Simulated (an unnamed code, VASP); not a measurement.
# SnO2: VASP beside the unnamed code, part 2 of 2

One calculation is typed for both programs; each brings its own data sets. How far apart do they land? The cell is taken from a series of runs on this material, whose earlier steps may have relaxed, scaled, displaced or heated it; both programs get it as it stands.

VASP 6.6.1 and the unnamed code.

So far: Set-up; VASP: G0W0 gap, r2SCAN.

### 3. The unnamed code: G0W0 gap, r2SCAN

Level of this step: the unnamed code beside VASP: G0W0 on Kohn-Sham DFT, plane waves, r2SCAN (unnamed code).

The unnamed code runs on its PAW soft_1 files.

The same cell, functional and mesh now go to the unnamed code, which takes its cutoff from its data sets.

The input, input.yaml:

```yaml
crystal:
  lattice:
    - [4.788004, 0.0, 0.0]
    - [0.0, 4.866582, 0.0]
    - [0.0, 0.0, 3.240898]
  atoms:
    - { symbol: Sn, position: [0.5, 0.5, 0.5] }
    - { symbol: Sn, position: [0.0, 0.0, 0.0] }
    - { symbol: O, position: [0.291855, 0.321042, 0.0] }
    - { symbol: O, position: [0.791855, 0.178958, 0.5] }
    - { symbol: O, position: [0.208145, 0.821042, 0.5] }
    - { symbol: O, position: [0.708145, 0.678958, 0.0] }
kpoints:
  mp_grid: { grid: [4, 4, 4] }
hamiltonian:
  xc: r2scan
  pseudopotentials: { kind: paw, paw: { folder: soft_1 } }
scf:
  occupations: { method: fixed }
gw:
  n_empty_bands: 171
  ecut_chi: 100
  qp_bands: [v2, c2]
  qp_kpoints: band_edges
  screening: { model: contour_deformation }
```

Started as:

```
$ dft run input.yaml --threads 2 --pin off --max-ram 92160MiB --backend cuda --events-out ev --progress --plain --runs-dir out --devices 1 --max-vram 13GiB
```

Numbers of over 12 decimals in the logs are rounded to 6 here.

The log of the run:

```text
GPUs: using 1 of 1 available (devices: 1).
Engine: dft, x86_64-unknown-linux-gnu
Pseudopotentials: kind: paw
Pseudopotential: Sn, paw, valence charge 14, recommended cutoff 500 eV (meta_gga), soft_1/Sn.paw
Pseudopotential: O, paw, valence charge 6, recommended cutoff 500 eV (meta_gga), soft_1/O.paw
Functional definition: r2SCAN
  parameter k0 = 0.174
  parameter k1 = 0.065
  parameter a1 = 4.9479
  exchange = r2scan_x(k0 = k0, k1 = k1, a1 = a1)
  correlation = r2scan_c
device memory: the entry about to start is reckoned to put 1.4 GiB on a device that reports 51.5 GiB free (of which the cap on the GPU budget leaves the run 13.0 GiB)
GPU FFT provider: cuFFT
GPU libraries: cuBLAS 13.8.2, cuFFT 12.4.0, cuSOLVER 12.3.4
Crystal: 6 atoms, lattice volume = 75.517 Å³
Basis set: ecut = 500 eV, 1931 PW (Γ), exchange–correlation on 144×144×96 points (64 copies of the dense FFT grid, shifted against one another)
Bands: 32, of which v1, the nominal top of the filled ones, is band 26 counted from 1 (25 counted from 0)
Symmetry: 8 space group operations
Space group: Pnnm (ITA 58), of the structure as read, at distance tolerance 4.2e-5 Å
k-points: 27 of 64
Non-local potential: Sn, projectors of the file, l = 0: 2, l = 1: 2, l = 2: 2, l = 3: 1
Non-local potential: O, projectors of the file, l = 0: 2, l = 1: 2, l = 2: 1
PAW form: soft (Blöchl's): semilocal exchange-correlation on the pseudo side does not see the compensation charge
PAW frozen core: Sn, regenerated for the run's functional (the file was generated under x = pbe(κ = 0.804, μ = 0.219515), c = pbe(β = 0.066725))
PAW frozen core: O, regenerated for the run's functional (the file was generated under x = pbe(κ = 0.804, μ = 0.219515), c = pbe(β = 0.066725))
PAW one-centre angular grid: Sn, 590 points (default); XC on 160 Gauss nodes
PAW one-centre angular grid: O, 302 points (default); XC on 160 Gauss nodes
Initial density: superposition of atomic densities (chi_scale 0.1, normalization cell, long waves kept (reshape's long-wave potential 0.00 eV rms))
Initial wavefunctions: pseudopotential atomic-orbital guess
GPU buffer pool allocated for 31104 grid points (all kernels)
GPU transforms: local potential and band sums: pruned to the plane-wave sphere, on 36×36×24
Functional: x = r2scan, c = r2scan; τ floored in thin density (d = 2e-4 eV/Å³)
SCF iter   1: F=—  HF=-14352.615537 eV  |F-HF|=—  |Δ(HF+E_count)|=         —  Δρ=7.83e-2  dr2=3.64e0  dr2_τ=4.46e-1  ethr=3.10e-3  ⟨swp⟩=4.0  Hψ=3673  notcnv=0  defer=107
preconditioner: auto → Resta (q_TF=auto, 2.564 Å⁻¹)  ε∞=3.2  [insulator: Δε(μ)=1.603 eV  Ē_g=20.680 eV  n_scr=18 (ndim 8)  ℏωp=30.8 eV  f_vac=0.000  ε∞_Penn≈3.2]
SCF iter   2: F=—  HF=-14352.315436 eV  |F-HF|=—  |Δ(HF+E_count)|=   3.00e-1  Δρ=3.98e-2  dr2=6.22e-1  dr2_τ=6.15e-2  ethr=3.10e-3  ⟨swp⟩=2.0  Hψ=1563  notcnv=0  defer=106
SCF iter   3: F=—  HF=-14352.448287 eV  |F-HF|=—  |Δ(HF+E_count)|=   1.33e-1  Δρ=1.26e-2  dr2=1.03e-1  dr2_τ=8.05e-3  ethr=1.20e-3  ⟨swp⟩=3.0  Hψ=1426  notcnv=0  defer=108
SCF iter   4: F=—  HF=-14352.455626 eV  |F-HF|=—  |Δ(HF+E_count)|=   7.34e-3  Δρ=2.52e-3  dr2=2.38e-3  dr2_τ=3.81e-4  ethr=1.98e-4  ⟨swp⟩=2.0  Hψ=1189  notcnv=0  defer=108
SCF iter   5: F=—  HF=-14352.457145 eV  |F-HF|=—  |Δ(HF+E_count)|=   1.52e-3  Δρ=6.27e-4  dr2=1.62e-4  dr2_τ=1.77e-5  ethr=4.58e-6  ⟨swp⟩=2.1  Hψ=1170  notcnv=0  defer=108
SCF iter   6: F=—  HF=-14352.457259 eV  |F-HF|=—  |Δ(HF+E_count)|=   1.14e-4  Δρ=1.04e-4  dr2=6.14e-6  dr2_τ=6.26e-7  ethr=3.12e-7  ⟨swp⟩=2.0  Hψ=1183  notcnv=0  defer=108
SCF iter   7: F=-14352.457259 eV  HF=-14352.457259 eV  |F-HF|=2.95e-8  |Δ(HF+E_count)|=   5.51e-7  Δρ=1.02e-5  dr2=6.70e-8  dr2_τ=3.90e-9  ethr=1.92e-10  ⟨swp⟩=8.6  Hψ=4264  notcnv=0
SCF 1 converged in 7 iterations: F = -14352.457259 eV  dr2 = 6.70e-8
  greatest PAW one-centre occupation: 0.995 electrons in one spin orbital (limit 2), on the Sn atom at site 1 (counted from 0), in its partial waves of l = 2
device memory: the entry about to start is reckoned to put 1.5 GiB (of the 1.6 GiB reckoned in all, the device holds 0.1 GiB already) on a device that reports 60.3 GiB free (of which the cap on the GPU budget leaves the run 12.9 GiB)
NSCF: frozen V_eff on 27 k-points, pencils in batches of 32, up to order 128
the band table was solved once the SCF had ended and its energy, with any forces and stress, was formed, with the checks that follow a solve (3567 applications of the Hamiltonian). They found nothing against the state; the energy, forces and stress were not computed again (output.eigenvalues in the input reference)
device memory: the entry about to start is reckoned to put 1.8 GiB on a device that reports 61.0 GiB free (of which the cap on the GPU budget leaves the run 13.0 GiB)
NSCF: frozen V_eff on 27 k-points
G₀W₀ screening: q 1/27
[... further progress lines ...]
SCF converged after 7 iterations
Free energy (F): -14352.457259 eV
Harris-Foulkes:  -14352.457259 eV  (|F-HF|=2.95e-8)
Internal energy: -14352.457259 eV  (E = F + TS)
E sigma→0 (E₀):  -14352.457259 eV
Fermi energy:    8.257569 eV
--- Per-component energies (eV) ---
  E_band       = -192.007283
  E_kinetic    = 1015.491609
  E_local      = -3260.975649  (includes V_loc(G=0)·N_el)
  E_nonlocal   = 496.654620
  E_hartree    = 1477.634066
  E_xc         = -511.300463
  E_vxc        = -573.795150  (∫ρ·V_xc dr)
  E_paw        = -9458.842493  (= ΣΔE_a)
  E_vpaw       = -860.803364  (= ΣTr[D̂ρ^β])
  E_aug_tail   = 0.001248  (compensation charges beyond the density's cutoff)
  E_vtau       = 36.149710  (kinetic-family band-sum trace: ∫τ·v_τ [+ j·A + Jᵃ·Aᵃ] dr)
  E_ewald      = -4112.463075
  E_core_change = 1.342878  (= ΣΔE_core)
  E_smearing   = -0.000000  (= −TS)
  E_closure    = 0.000000  (closes the sum)
  Σ components = -14352.457259   (vs F -14352.457259, Δ=0.00e0)
--- Band table (eV; the first three rows and the last of 27) ---
  k-point 0: bands = [... 22 lower, 7.1528, 7.6194, 7.6281, 8.2576, 9.6685, 14.7184, 15.0899, 15.2489, ... 2 higher]
  k-point 1: bands = [... 22 lower, 5.8468, 7.5108, 7.5871, 7.8425, 12.2309, 15.4498, 17.1601, 17.2764, ... 2 higher]
  k-point 2: bands = [... 22 lower, 6.7764, 6.7764, 7.1773, 7.1773, 14.6736, 14.6736, 18.5196, 18.5196, ... 2 higher]
  k-point 26: bands = [... 22 lower, 7.4037, 7.4037, 7.5531, 7.5531, 13.4384, 13.4384, 17.7175, 17.7175, ... 2 higher]
--- G₀W₀: contour deformation, 7 samples at zero and on the imaginary axis and 2 off it, 64 q-points, 171 empty bands' worth ---
  eigenvalues of the whole cell's RPA ε∞ on this k-mesh (on a slab, of 1 + 4πα/V) = 4.2336, 4.2654, 4.5257; static W/v taken at q = 0 is 0.228140
  bands read: the sum over 197 bands ends inside a degenerate multiplet in 18 slots, whose members it reads at an even weight; the widest, k=2: bands 197 to 198 (counted from 1) at 1/2 each
  gw.qp_kpoints: band_edges: 15 of 27 stored k-points solved, in 1 pass; an edge of the gap read off the rows below is read off those points alone
    valence top: of the k-points left out ik 19 came nearest to being solved in a further pass, in band 26 (counted from 1, as in the quasiparticle table): it holds the edge there only if its correction is more favourable than any solved in that band by at least 0.526 eV; those differ by 0.224 eV
    conduction bottom: of the k-points left out ik 21 came nearest to being solved in a further pass, in band 27 (counted from 1, as in the quasiparticle table): it holds the edge there only if its correction is more favourable than any solved in that band by at least 3.365 eV; those differ by 0.612 eV
    ik  band        ε_KS         Σx   Σc(E_QP)       V_xc       Z   E_QP_lin       E_QP  E_QP is
     0    25      7.6281   -26.2987     4.8494   -21.1936  0.7545     7.3713     7.3724  root
     0    26      8.2576   -26.8257     5.0796   -21.4476  0.7558     7.9574     7.9590  root
     0    27      9.6685   -14.0855    -3.1529   -17.8951  0.8272    10.3294    10.3251  root
     0    28     14.7184   -12.0166    -4.4303   -17.4591  0.8024    15.7513    15.7305  root
     1    25      7.5871   -26.4779     4.9439   -21.2345  0.7537     7.2859     7.2876  root
     1    26      7.8425   -26.4266     5.2423   -20.8107  0.7510     7.4661     7.4689  root
     1    27     12.2309   -15.3580    -3.3663   -19.7753  0.8066    13.2979    13.2820  root
     1    28     15.4498   -13.7490    -4.6286   -19.6437  0.7837    16.7564    16.7159  root
     2    25      7.1773   -26.1641     5.3114   -20.4059  0.7454     6.7261     6.7305  root
     2    26      7.1773   -26.1641     5.3114   -20.4059  0.7454     6.7261     6.7305  root
     2    27     14.6736   -14.4914    -4.3358   -20.0958  0.7907    15.9784    15.9421  root
     2    28     14.6736   -14.4914    -4.3358   -20.0958  0.7907    15.9784    15.9421  root
     3    25      7.6520   -26.3866     4.8777   -21.2415  0.7545     7.3832     7.3845  root
     3    26      7.9395   -26.4249     5.1325   -20.9384  0.7530     7.5832     7.5856  root
     3    27     10.9792   -15.1892    -2.9738   -19.0062  0.8133    11.8311    11.8223  root
     3    28     14.2635   -12.9151    -4.1995   -18.1466  0.7995    15.3174    15.2956  root
     4    25      7.5300   -26.4003     4.9695   -21.1093  0.7530     7.2066     7.2086  root
     4    26      7.8198   -26.5724     5.0795   -21.1606  0.7535     7.4854     7.4874  root
     4    27     12.7253   -14.9621    -3.5975   -19.6331  0.8048    13.8175    13.7989  root
     4    28     15.1529   -14.1824    -4.5199   -19.9668  0.7830    16.4576    16.4175  root
     6    25      7.6917   -26.4317     4.9600   -21.1617  0.7540     7.3799     7.3817  root
     6    26      7.6917   -26.4317     4.9600   -21.1617  0.7540     7.3799     7.3817  root
     6    27     12.9251   -14.5402    -3.6489   -19.2226  0.8009    13.9774    13.9587  root
     6    28     12.9251   -14.5402    -3.6489   -19.2226  0.8009    13.9774    13.9587  root
[...]
22    25      7.6768   -26.5008     5.1468   -21.0016  0.7514     7.3221     7.3245  root
    22    26      7.6768   -26.5008     5.1468   -21.0016  0.7514     7.3221     7.3245  root
    22    27     13.7888   -14.2940    -4.0433   -19.4718  0.7999    14.9478    14.9234  root
    22    28     13.7888   -14.2940    -4.0433   -19.4718  0.7999    14.9478    14.9234  root
    26    25      7.5531   -26.5035     5.3318   -20.7799  0.7481     7.1583     7.1614  root
    26    26      7.5531   -26.5035     5.3318   -20.7799  0.7481     7.1583     7.1614  root
    26    27     13.4384   -13.0615    -4.0227   -18.0793  0.8140    14.4490    14.4336  root
    26    28     13.4384   -13.0615    -4.0227   -18.0793  0.8140    14.4490    14.4336  root
```

Wall time 27 s (1 × NVIDIA H100 80GB HBM3 (shared by up to 6 runs) with 2 threads of AMD EPYC 7R13 (Zen 3), shared host); peak memory 1.4 GiB.

Reading the cycles: dr2 is the Hartree energy of the density residual (eV), the measure of convergence; HF is the Harris–Foulkes estimate of the energy, which meets the free energy F at convergence.

### 4. Side by side

Known differences besides the potentials themselves: VASP keeps PBE cores, the unnamed code makes them for the functional; fixed occupations in the unnamed code, narrow Gaussian smearing in VASP; the cutoff is 500 eV in the unnamed code and 440 eV in VASP; the unnamed code integrates over frequency by contour deformation, VASP on a grid of NOMEGA points; the unnamed code's G0W0 levels solve the quasiparticle equation, VASP's are linearised. Total energies have different zeros and are not compared.

Compared:

```tsv
quantity	unnamed code	VASP	difference
G0W0 gap on the mesh (eV)	2.37	2.37	-0.01
Kohn-Sham gap under it (eV)	1.41	1.37	+0.04
```

### 5. What came out

```
difference in G0W0 gap on the mesh (G0W0 gap, r2SCAN) : -0.0053 eV
```

In words: The difference in G0W0 gap on the mesh is -0.0053 eV (G0W0 gap, r2SCAN). Such differences can come from data sets, numerical settings and the points named under the comparisons, not from the functional's error against experiment.

[Lines on the potential files, build, host, timing and source positions are cut from VASP's logs without a mark.]

[Logs are printed without paths, hosts, clocks, repeated set-up lines and the standing remarks that a program may print on its own settings, such as how far it seeks lower states.]

[Hosts, paths, dates, database ids (printed as entryN), source tags and the programs' standing remarks are cut or masked in the printed files.]
